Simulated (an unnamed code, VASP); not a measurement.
## BiB: VASP beside the unnamed code

Aim: how closely do two programs agree when they are given the same cell, functional and k mesh? The cell is invented: As first built, before any earlier steps moved the atoms or strained the cell (in the runner's words): it takes the YAl structure with all of its atoms replaced by other elements, volume scaled by an estimate. It may not be a known or stable phase. The cell is taken from a series of VASP runs on this material, whose earlier steps may have relaxed, scaled or displaced it; both programs get it as it stands. Valence electrons are named where the data sets of a main pair hold unlike numbers.

Method: plane waves, with VASP 6.6.1 beside it; HSE06, spin-orbit coupling, in the unnamed code.

## Step 1: Set-up

The structure is cubic, space group Pm-3m (No. 221). The conventional cell has a = 3.361 Å, b = 3.361 Å, c = 3.361 Å, α = 90.00°, β = 90.00°, γ = 90.00°. Nearest to Bi lie 8 B at 2.91 Å. Nearest to B lie 8 Bi at 2.91 Å. As first built, before any earlier steps moved the atoms or strained the cell (in the runner's words): sites of the YAl structure (space group 221) filled with other elements, volume scaled by an estimate. Farther neighbours are not listed.

## Step 2: VASP: band structure, HSE06, spin-orbit coupling

A single point takes one fixed geometry, so differences don't come from the geometry; what else differs is listed under the comparison.

Lines of VASP's logs that name or quote its potential files are left out.

The run reads the wave functions of an earlier VASP run, which isn't shown here.

Input file INCAR:

```
SYSTEM = BiB
PREC = Accurate
ENCUT = 420
EDIFF = 1E-06
NELM = 100
ISMEAR = 0
SIGMA = 0.02
LREAL = .FALSE.
ALGO = Normal
LHFCALC = .TRUE.
AEXX = 0.25
GGA = PE
HFSCREEN = 0.2
LASPH = .TRUE.
LNONCOLLINEAR = .TRUE.
MAGMOM = 0 0 0 0 0 0
NBANDS = 30
GGA_COMPAT = .FALSE.
LSORBIT = .TRUE.
PRECFOCK = Fast
LORBIT = 11
LWAVE = .FALSE.
LCHARG = .FALSE.
KPAR = 4
```

Input file POSCAR:

```
BiB
1.0
    3.3609170277      0.0000000000      0.0000000000
    0.0000000000      3.3609170277      0.0000000000
    0.0000000000      0.0000000000      3.3609170277
Bi B
1 1
Direct
    0.5000000000      0.5000000000      0.5000000000
    0.0000000000      0.0000000000      0.0000000000
```

Input file KPOINTS:

```
Automatic mesh
0
Gamma
4 4 4
0 0 0
```

Input file KPOINTS_OPT:

```
Line mode
10
Line-mode
Reciprocal
  0.00000000   0.00000000   0.00000000 GAMMA
  0.00000000   0.50000000   0.00000000 X

  0.00000000   0.50000000   0.00000000 X
  0.50000000   0.50000000   0.00000000 M

  0.50000000   0.50000000   0.00000000 M
  0.00000000   0.00000000   0.00000000 GAMMA

  0.00000000   0.00000000   0.00000000 GAMMA
  0.50000000   0.50000000   0.50000000 R

  0.50000000   0.50000000   0.50000000 R
  0.00000000   0.50000000   0.00000000 X

  0.50000000   0.50000000   0.00000000 M
  0.50000000   0.50000000   0.50000000 R
```

PAW data sets: Bi_d and B (PBE family, release 64).

Launch:

```console
$ mpirun -np 4 vasp_ncl
```

Numbers of over 12 decimals in the logs are rounded to 6 here.

Output:

```text
[banner, memory and clock lines left out]
running    4 mpi-ranks, on    1 nodes
 distrk:  each k-point on    1 cores,    4 groups
 distr:  one band on    1 cores,    1 groups

 POSCAR found type information on POSCAR BiB
 POSCAR found :  2 types and       2 ions
 LDA part: xc-table for (Slater+PW92), standard interpolation
 found WAVECAR, reading the header
 POSCAR, INCAR and KPOINTS ok, starting setup
 FFT: planning ... GRIDC
 FFT: planning ... GRID_SOFT
 FFT: planning ... GRID
 reading WAVECAR
 the WAVECAR file was read successfully
 initial charge from wavefunction
 entering main loop
       N       E                     dE             d eps       ncg     rms          rms(c)
DAV:   1    -0.922910235674E+01   -0.92291E+01   -0.42158E-01   682   0.634E+00    0.443E-01
DAV:   2    -0.922606877947E+01    0.30336E-02   -0.19090E-02   658   0.114E+00    0.246E-01
DAV:   3    -0.922512973834E+01    0.93904E-03   -0.51122E-03   738   0.460E-01    0.115E-01
DAV:   4    -0.922549163403E+01   -0.36190E-03   -0.10123E-03   708   0.198E-01    0.730E-02
DAV:   5    -0.922578037300E+01   -0.28874E-03   -0.88090E-05   778   0.975E-02    0.106E-01
DAV:   6    -0.923131862684E+01   -0.55383E-02   -0.87434E-04   686   0.157E-01    0.113E-01
DAV:   7    -0.923527571195E+01   -0.39571E-02   -0.16083E-03   688   0.192E-01    0.322E-02
DAV:   8    -0.923541490119E+01   -0.13919E-03   -0.26296E-04   742   0.976E-02    0.228E-02
DAV:   9    -0.923559891902E+01   -0.18402E-03   -0.27447E-05   598   0.462E-02    0.112E-02
DAV:  10    -0.923560205003E+01   -0.31310E-05   -0.11017E-05   604   0.239E-02    0.737E-03
DAV:  11    -0.923565040897E+01   -0.48359E-04   -0.28569E-06   610   0.164E-02    0.403E-03
DAV:  12    -0.923564884859E+01    0.15604E-05   -0.13267E-06   570   0.910E-03    0.264E-03
DAV:  13    -0.923566507606E+01   -0.16227E-04   -0.38791E-07   422   0.634E-03    0.151E-03
DAV:  14    -0.923566391417E+01    0.11619E-05   -0.18146E-07   396   0.367E-03    0.979E-04
DAV:  15    -0.923566939747E+01   -0.54833E-05   -0.62348E-08   372   0.261E-03    0.573E-04
DAV:  16    -0.923566893127E+01    0.46621E-06   -0.30264E-08   354   0.164E-03
   1 F= -.92356689E+01 E0= -.92353377E+01  d E =-.662517E-03  mag=     0.0069     0.0456     0.0888
 Start KPOINTS_OPT (optional k-point list driver)
k-point batch [1-10\60]
       N       E                     dE             ncg
DAV:   1     0.540430754784E+03   -0.11220E+04      600
DAV:   2    -0.129476065478E+04   -0.18352E+04      608
DAV:   3    -0.148727236299E+04   -0.19251E+03      736
DAV:   4    -0.149716910607E+04   -0.98967E+01      656
DAV:   5    -0.149750893030E+04   -0.33982E+00      828
DAV:   6    -0.149751838133E+04   -0.94510E-02      826
DAV:   7    -0.149751850150E+04   -0.12017E-03      842
DAV:   8    -0.149751850344E+04   -0.19377E-05      586
DAV:   9    -0.149751850350E+04   -0.64602E-07      390
[...]
k-point batch [51-60\60]
       N       E                     dE             ncg
DAV:   1     0.389146789206E+03   -0.65563E+04      608
DAV:   2    -0.140293257361E+04   -0.17921E+04      624
DAV:   3    -0.157988681399E+04   -0.17695E+03      700
DAV:   4    -0.158649234722E+04   -0.66055E+01      728
DAV:   5    -0.158673101698E+04   -0.23867E+00      906
DAV:   6    -0.158673545351E+04   -0.44365E-02      832
DAV:   7    -0.158673552267E+04   -0.69155E-04      912
DAV:   8    -0.158673552364E+04   -0.97150E-06      562
```

Parts of OUTCAR (step 2):

```text
ion  position               nearest neighbor table
   1  0.500  0.500  0.500-   2 2.91   2 2.91   2 2.91   2 2.91   2 2.91   2 2.91   2 2.91   2 2.91

  LATTYP: Found a simple cubic cell.
 ALAT       =     3.3609170277

 Subroutine GETGRP returns: Found 48 space group operations
 (whereof 48 operations were pure point group operations)

The static configuration has the point symmetry O_h .

 Found     10 irreducible k-points:

   k-points           NKPTS =     10   k-points in BZ     NKDIM =     64   number of bands    NBANDS=     30

   dimension x,y,z NGX =    24 NGY =   24 NGZ =   24
   dimension x,y,z NGXF=    48 NGYF=   48 NGZF=   48

   ENCUT  =  420.0 eV  30.87 Ry    5.56 a.u.   5.62  5.62  5.62*2*pi/ulx,y,z

   NELECT =      18.0000    total number of electrons

 k-points in reciprocal lattice and weights: Automatic mesh
   0.00000000  0.00000000  0.00000000       0.016
   0.25000000  0.00000000  0.00000000       0.094
   0.50000000  0.00000000  0.00000000       0.047
   0.25000000  0.25000000  0.00000000       0.188
   0.50000000  0.25000000  0.00000000       0.188
   0.50000000  0.50000000  0.00000000       0.047
   0.25000000  0.25000000  0.25000000       0.125
   0.50000000  0.25000000  0.25000000       0.188
   0.50000000  0.50000000  0.25000000       0.094
   0.50000000  0.50000000  0.50000000       0.016

  exchange ACFDT corr.  =         0.00000000  see jH, gK, PRB 81, 115126

 average (electrostatic) potential at core
       1 -96.9128       2 -23.7543

 E-fermi :   7.9443

 k-point     1 :       0.0000    0.0000    0.0000
  band No.  band energies     occupation
    ...
     16       6.0766      1.00000
     17       7.4404      1.00000
     18       7.4699      1.00000
     19       7.5321      1.00000
     20       7.5604      1.00000
     21      13.9784      0.00000
     22      13.9864      0.00000
     23      14.0379      0.00000
     24      14.0462      0.00000
     25      14.9963      0.00000
    ...

 k-point     2 :       0.2500    0.0000    0.0000
  band No.  band energies     occupation
    ...
     12      -6.8388      1.00000
     13       1.1835      1.00000
     14       1.2758      1.00000
     15       7.2560      1.00000
     16       7.2937      1.00000
     17       8.3090      0.00000
     18       8.3495      0.00000
     19       8.4495      0.00000
     20       8.5007      0.00000
     21      12.9528      0.00000
    ...

 k-point     3 :       0.5000    0.0000    0.0000
  band No.  band energies     occupation
    ...
     10     -15.8109      1.00000
     11      -5.2130      1.00000
     12      -5.1957      1.00000
     13      -2.0880      1.00000
     14      -1.9799      1.00000
     15       9.4302      0.00000
     16       9.4501      0.00000
     17       9.9962      0.00000
     18      10.0757      0.00000
     19      10.0915      0.00000
    ...

  energy-cutoff  :      420.00
  volume of cell :       37.96
      direct lattice vectors                 reciprocal lattice vectors
     3.360917028  0.000000000  0.000000000     0.297537842  0.000000000  0.000000000
     0.000000000  3.360917028  0.000000000     0.000000000  0.297537842  0.000000000
     0.000000000  0.000000000  3.360917028     0.000000000  0.000000000  0.297537842

 POSITION                                       TOTAL-FORCE (eV/Angst)
 -----------------------------------------------------------------------------------
      1.68046      1.68046      1.68046         0.000000      0.000000      0.000000
      0.00000      0.00000      0.00000         0.000000      0.000000      0.000000
 -----------------------------------------------------------------------------------
    total drift:                                0.000000     -0.000000      0.000002

  FREE ENERGIE OF THE ION-ELECTRON SYSTEM (eV)
  ---------------------------------------------------
  free  energy   TOTEN  =        -9.2356689313 eV

  energy  without entropy=       -9.2350064139  energy(sigma->0) =       -9.23533767

 Spin-Orbit-Coupling matrix elements
 Ion:    1  E_soc:     -1.3903880
 Ion:    2  E_soc:     -0.0002104

 total charge
# of ion       s       p       d       tot
------------------------------------------
    1        1.585   1.251   9.966  12.802
    2        0.837   0.590   0.000   1.427
--------------------------------------------------
tot          2.422   1.841   9.966  14.229

 magnetization (x)
# of ion       s       p       d       tot
------------------------------------------
    1       -0.000  -0.000  -0.000  -0.000
    2       -0.000  -0.000   0.000  -0.000
--------------------------------------------------
tot         -0.000  -0.000  -0.000  -0.000

 magnetization (y)
# of ion       s       p       d       tot
------------------------------------------
    1        0.000  -0.000  -0.000  -0.000
    2        0.000  -0.000   0.000  -0.000
--------------------------------------------------
tot          0.000  -0.000  -0.000  -0.000

 magnetization (z)
# of ion       s       p       d       tot
------------------------------------------
    1       -0.000  -0.000  -0.000  -0.000
    2       -0.000  -0.000   0.000  -0.000
--------------------------------------------------
tot         -0.000  -0.000  -0.000  -0.000

[... 3 further parts left out ...]
```

The k-mesh is coarse for exact exchange; levels may shift by about 0.1 eV on a finer one. The k-mesh is coarse for a metal. The PAW data sets were made with PBE, which is usual practice but a small mismatch for other functionals.

(Continued in part 2 of 2.)

[Lines on the potential files, build, host, timing and source positions are cut from VASP's logs without a mark.]

[Logs are printed without paths, hosts, clocks, repeated set-up lines and the standing remarks that a program may print on its own settings, such as how far it seeks lower states.]

[Hosts, paths, dates, database ids (printed as entryN), source tags and the programs' standing remarks are cut or masked in the printed files.]

[VASP runs that did not converge can be left out without a line of their own.]
